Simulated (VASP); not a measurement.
# Mg2Re (I4/mmm) in VASP: further runs

Runs on Mg2Re. Level: PBE. Tasks: single point, relaxation of cell and atoms.

Program: VASP 6.6.1. These are calculated values, not measurements. Logs are shortened: lines on timing, memory, paths and dates and some standing lists are left out, and cuts for length are marked.

## Step 1: The cell of the first run

It takes space group I4/mmm (No. 139, tetragonal). Conventional cell: a = 2.772 Å, b = 2.772 Å, c = 13.871 Å, α = 90.00°, β = 90.00°, γ = 90.00°. Mg (site symmetry 4mm) has 8 Mg at 2.77 to 3.32 Å and 4 Re at 2.89 Å within 3.7 Å. Within 3.7 Å of Re (site symmetry 4/mmm) lie 4 Re at 2.77 Å and 8 Mg at 2.89 Å.

## Step 2: Single point, PBE

Contents of INCAR:

```
SYSTEM = Mg2Re
PREC     = Accurate       ! precision mode
ENCUT    = 520            ! plane-wave cutoff, eV
EDIFF    = 1E-7           ! SCF threshold, eV
ISMEAR   = 0              ! smearing method
SIGMA    = 0.1            ! smearing width, eV
LREAL    = .FALSE.        ! projectors in reciprocal space
LASPH    = .TRUE.         ! aspherical terms in the spheres
NELM     = 60             ! most SCF steps
ALGO     = Normal         ! electronic algorithm
ISIF     = 2              ! what is computed and relaxed
LWAVE    = .FALSE.        ! write WAVECAR
LCHARG   = .FALSE.        ! write CHGCAR
GGA      = PE             ! functional
NBANDS   = 12             ! bands
```

Contents of KPOINTS:

```
regular mesh
0
G
  6 6 6
  0 0 0
```

Contents of POSCAR:

```
Mg2Re
1.0
   -1.3857930895      1.3857930895      6.9352845366
    1.3857930895     -1.3857930895      6.9352845366
    1.3857930895      1.3857930895     -6.9352845366
Mg Re
2 1
Direct
    0.6535394455      0.6535394455      0.0000000000
    0.3464605545      0.3464605545      0.0000000000
    0.0000000000      0.0000000000      0.0000000000
```

Potentials or basis: VASP PAW PBE potentials, release 64 (Mg, Re).

Launch:

```bash
$ cat potpaw_PBE.64/Mg/POTCAR potpaw_PBE.64/Re/POTCAR > POTCAR
$ mpirun -np 1 vasp_std > vasp.out
```

OUTCAR:

```text
SYSTEM = Mg2Re
   PREC = Accurate
   ENCUT = 520
   EDIFF = 1E-7
   ISMEAR = 0
   LREAL = .FALSE.
   LASPH = .TRUE.
   NELM = 60
   ISIF = 2
   GGA = PE

 ion  position               nearest neighbor table
   1  0.654  0.654  0.000-   3 2.89   3 2.89   3 2.89   3 2.89   2 3.32   2 3.32   2 3.32   2 3.32

   2  0.346  0.346  0.000-   3 2.89   3 2.89   3 2.89   3 2.89   1 3.32   1 3.32   1 3.32   1 3.32

   3  0.000  0.000  0.000-   2 2.89   1 2.89   1 2.89   1 2.89   2 2.89   2 2.89   1 2.89   2 2.89

  LATTYP: Found a body centered tetragonal cell.
 ALAT       =     2.7715861790
 C/A-ratio  =     5.0045599081

  Lattice vectors:

 A1 = (  -1.3857930895,   1.3857930895,   6.9352845366)
 A2 = (   1.3857930895,  -1.3857930895,   6.9352845366)
 A3 = (   1.3857930895,   1.3857930895,  -6.9352845366)

Analysis of symmetry for initial positions (statically):
=====================================================================
 Subroutine PRICEL returns:
 Original cell was already a primitive cell.

 Routine SETGRP: Setting up the symmetry group for a
 body centered tetragonal supercell.

 Subroutine GETGRP returns: Found 16 space group operations
 (whereof 16 operations were pure point group operations)
 out of a pool of 16 trial point group operations.

The static configuration has the point symmetry D_4h.

Analysis of symmetry for dynamics (positions and initial velocities):
=====================================================================
 Subroutine PRICEL returns:
 Original cell was already a primitive cell.

 Routine SETGRP: Setting up the symmetry group for a
 body centered tetragonal supercell.

 Subroutine GETGRP returns: Found 16 space group operations
 (whereof 16 operations were pure point group operations)
 out of a pool of 16 trial point group operations.

The dynamic configuration has the point symmetry D_4h.

 Subroutine INISYM returns: Found 16 space group operations
 (whereof 16 operations are pure point group operations),
 and found     1 'primitive' translations

----------------------------------------------------------------------------------------

                                     Primitive cell

  volume of cell :      53.2747

  direct lattice vectors                    reciprocal lattice vectors
    -1.385793089  1.385793089  6.935284537     0.000000000  0.360804224  0.072095095
     1.385793089 -1.385793089  6.935284537     0.360804224  0.000000000  0.072095095
     1.385793089  1.385793089 -6.935284537     0.360804224  0.360804224  0.000000000

  length of vectors
     7.206872871  7.206872871  7.206872871     0.367936667  0.367936667  0.510254227

  position of ions in fractional coordinates (direct lattice)
     0.653539446  0.653539446  0.000000000
     0.346460554  0.346460554  0.000000000
     0.000000000  0.000000000  0.000000000

  ion indices of the primitive-cell ions
   primitive index   ion index
                 1           1
                 2           2
                 3           3

----------------------------------------------------------------------------------------

 KPOINTS: regular mesh

Automatic generation of k-mesh.
 Grid dimensions read from file:
 generate k-points for:    6    6    6

 Generating k-lattice:

  Cartesian coordinates                     Fractional coordinates (reciprocal lattice)
     0.000000000  0.060134037  0.012015849     0.166666667  0.000000000  0.000000000
     0.060134037  0.000000000  0.012015849     0.000000000  0.166666667  0.000000000
     0.060134037  0.060134037  0.000000000     0.000000000  0.000000000  0.166666667

  Length of vectors
     0.061322778  0.061322778  0.085042371

  Shift w.r.t. Gamma in fractional coordinates (k-lattice)
     0.000000000  0.000000000  0.000000000

 Subroutine IBZKPT returns following result:
 ===========================================

 Found     30 irreducible k-points:

 Following reciprocal coordinates:
            Coordinates               Weight
  0.000000  0.000000  0.000000      1.000000
  0.166667  0.000000 -0.000000      8.000000
  0.333333  0.000000  0.000000      8.000000
  0.500000  0.000000 -0.000000      4.000000
  0.166667  0.166667 -0.000000      8.000000
  0.333333  0.166667  0.000000     16.000000
[... 16 lines left out ...]
 -0.333333 -0.333333  0.166667      8.000000
 -0.166667 -0.333333  0.166667      8.000000
 [... further k-points ...]
   k-points           NKPTS =     30   k-points in BZ     NKDIM =     30   number of bands    NBANDS=     12
   number of dos      NEDOS =    301   number of ions     NIONS =      3
   total plane-waves  NPLWV = 157464
   dimension x,y,z NGX =    54 NGY =   54 NGZ =   54
   dimension x,y,z NGXF=   108 NGYF=  108 NGZF=  108
   ions per type =               2   1
   NGX,Y,Z   is equivalent  to a cutoff of  12.46, 12.46, 12.46 a.u.
   NGXF,Y,Z  is equivalent  to a cutoff of  24.91, 24.91, 24.91 a.u.
 SYSTEM =  Mg2Re
   PREC   = accura    normal or accurate (medium, high low for compatibility)
   ISTART =      0    job   : 0-new  1-cont  2-samecut
   ICHARG =      2    charge: 1-file 2-atom 10-const
   ISPIN  =      1    spin polarized calculation?
   LNONCOLLINEAR =      F non collinear calculations
   LSORBIT =      F    spin-orbit coupling
   LASPH  =      T    aspherical Exc in radial PAW
   ENCUT  =  520.0 eV  38.22 Ry    6.18 a.u.  13.40 13.40 13.40*2*pi/ulx,y,z
   NELM   =     60;   NELMIN=  2; NELMDL= -5     # of ELM steps
   EDIFF  = 0.1E-06   stopping-criterion for ELM
   LREAL  =      F    real-space projection
   EDIFFG = 0.1E-05   stopping-criterion for IOM
   NSW    =      0    number of steps for IOM
   IBRION =     -1    ionic relax: 0-MD 1-quasi-New 2-CG
   NFREE  =      0    steps in history (QN), initial steepest desc. (CG)
   ISIF   =      2    stress and relaxation
   ISYM   =      2    0-nonsym 1-usesym 2-fastsym
   POTIM  = 0.5000    time-step for ionic-motion
   TEBEG  =    0.0;   TEEND  =   0.0 temperature during run
   PSTRESS=    0.0 pullay stress
   NELECT =      11.0000    total number of electrons
   NUPDOWN=      -1.0000    fix difference up-down
   EMIN   =  10.00;   EMAX   =-10.00  energy-range for DOS
   EFERMI =   0.00;   METHOD = LEGACY
   ISMEAR =     0;   SIGMA  =   0.10  broadening in eV -4-tet -1-fermi 0-gaus
   EFERMI_NEDOS =   21; number of points for ismear=-14 and -15
   IALGO  =     38    algorithm
   IMIX   =      4    mixing-type and parameters
     AMIX     =   0.40;   BMIX     =  1.00
     AMIX_MAG =   1.60;   BMIX_MAG =  1.00
  volume/ion in A,a.u.               =      17.76       119.84
  Fermi-wavevector in a.u.,A,eV,Ry     =   0.967606  1.828511 12.738618  0.936262
  Thomas-Fermi vector in A             =   2.097506
   LORBIT       =      0    0 simple, 1 ext, 2 COOP (PROOUT), +10 PAW based schemes
   GGA     = PE    functional components
   LHFCALC =     F    Hartree Fock is set to
   AEXX    =    0.0000 exact exchange contribution
   IVDW    =     0    specifies the selected vdW correction
   LEPSILON=     F    determine dielectric tensor
   LRPA    =     F    only Hartree local field effects (RPA)
 non-spin polarized calculation
 Gauss-broadening in eV      SIGMA  =   0.10
  energy-cutoff  :      520.00
  volume of cell :       53.27
 maximum number of plane-waves:      1448
 NGX is ok and might be reduce to    54
   NGX = 27   NGY = 27   NGZ = 27

 number of electron      11.0000000 magnetization

 Free energy of the ion-electron system (eV)
  ---------------------------------------------------
  ext. energy  EPLUGINS =         0.00000000
  ---------------------------------------------------
  free energy    TOTEN  =       -14.32298465 eV

  energy without entropy =      -14.31345823  energy(sigma->0) =      -14.31822144

 E-fermi :   4.6781     XC(G=0): -10.3980

 val. band max:        4.6430281928   @ k =  -0.3333   0.3333   0.0000
 cond. band min:       4.6862041887   @ k =   0.3333   0.0000   0.0000
 fundamental gap:      0.0431759959
 Fermi energy:         4.6781223252

 k-point     1 :       0.0000    0.0000    0.0000
  band No.  band energies     occupation
      1      -3.7533      2.00000
      2      -0.8996      2.00000
      3       0.1720      2.00000
      4       0.6962      2.00000
      5       2.7421      2.00000
      6       5.4749      0.00000
      7       5.4749      0.00000
      8       7.1111      0.00000
      9       9.0785      0.00000
     10      13.0069      0.00000
     11      13.7934      0.00000
     12      16.3438      0.00000

 k-point     2 :       0.1667    0.0000   -0.0000
  band No.  band energies     occupation
      1      -3.0743      2.00000
      2      -0.4490      2.00000
      3       0.5007      2.00000
      4       1.2773      2.00000
      5       3.0549      2.00000
      6       4.5939      1.76622
      7       5.5986      0.00000
      8       6.3138      0.00000
      9       9.9259      0.00000
     10      11.2013      0.00000
     11      12.5934      0.00000
     12      13.4027      0.00000

 k-point     3 :       0.3333    0.0000    0.0000
  band No.  band energies     occupation
      1      -1.3735      2.00000
      2       0.2495      2.00000
      3       1.1040      2.00000
      4       2.7557      2.00000
      5       3.1863      2.00000
      6       4.6862      0.90900
      7       5.0524      0.00000
      8       5.8589      0.00000
      9       7.4154      0.00000
     10       9.7158      0.00000
     11      10.6735      0.00000
     12      13.1696      0.00000
[... 286 lines left out ...]
 k-point    23 :      -0.3333   -0.3333    0.1667
  band No.  band energies     occupation
      1      -2.1564      2.00000
      2      -0.8129      2.00000
      3       1.5818      2.00000
      4       1.7711      2.00000
      5       3.0940      2.00000
      6       4.3256      2.00000
      7       5.4042      0.00000
      8       6.2115      0.00000
      9       8.9116      0.00000
     10      10.6274      0.00000
     11      12.6934      0.00000
     12      13.2565      0.00000

 k-point    24 :      -0.1667   -0.3333    0.1667
  band No.  band energies     occupation
      1      -2.9352      2.00000
      2      -1.0334      2.00000
      3       0.8565      2.00000
      4       1.3668      2.00000
      5       3.0478      2.00000
      6       5.0134      0.00000
      7       5.5989      0.00000
      8       6.3138      0.00000
      9       8.8586      0.00000
     10      10.9708      0.00000
     11      13.0956      0.00000
     12      14.3465      0.00000

 [... further k-points ...]

------------------------ aborting loop because EDIFF is reached ----------------------------------------

  FORCE on cell =-STRESS in cart. coord.  units (eV):
  Direction    XX          YY          ZZ          XY          YZ          ZX
  --------------------------------------------------------------------------------------
  -------------------------------------------------------------------------------------
  Total       -0.1203237     -0.1203237     -0.0133452      0.0000000     -0.0000000      0.0000000
  in kB       -3.6186007     -3.6186007     -0.4013425      0.0000000     -0.0000000      0.0000000
  external PRESSURE =      -2.5461813 kB  Pullay stress =       0.0000000 kB

 VOLUME and BASIS-vectors are now :
 -----------------------------------------------------------------------------
  energy-cutoff  :      520.00
  volume of cell :       53.27
      direct lattice vectors                 reciprocal lattice vectors
    -1.385793089  1.385793089  6.935284537     0.000000000  0.360804224  0.072095095
     1.385793089 -1.385793089  6.935284537     0.360804224  0.000000000  0.072095095
     1.385793089  1.385793089 -6.935284537     0.360804224  0.360804224  0.000000000

 POSITION                                       TOTAL-FORCE (eV/Angst)
 -----------------------------------------------------------------------------------
      0.00000      0.00000      9.06496        -0.000000     -0.000000      0.001955
      0.00000      0.00000      4.80561         0.000000      0.000000     -0.001955
      0.00000      0.00000      0.00000        -0.000000     -0.000000      0.000000
 -----------------------------------------------------------------------------------
    total drift:                                0.000000      0.000000     -0.000000

  FREE ENERGIE OF THE ION-ELECTRON SYSTEM (eV)
  ---------------------------------------------------
  free  energy   TOTEN  =       -14.3229846541 eV

  energy  without entropy=      -14.3134582299  energy(sigma->0) =      -14.31822144
```

Wall time 78 s (1 thread of Intel Xeon Platinum 8559C (Emerald Rapids), shared host); peak memory 0.39 GiB.

Results:

```
Free energy : -14.3230 eV
Pressure    : -0.3 GPa
```

Caveat: the k points lie up to 0.53 Å⁻¹ apart; spin-orbit coupling is left out, which moves the levels of the heavy elements.

[end of part 1 of 2]
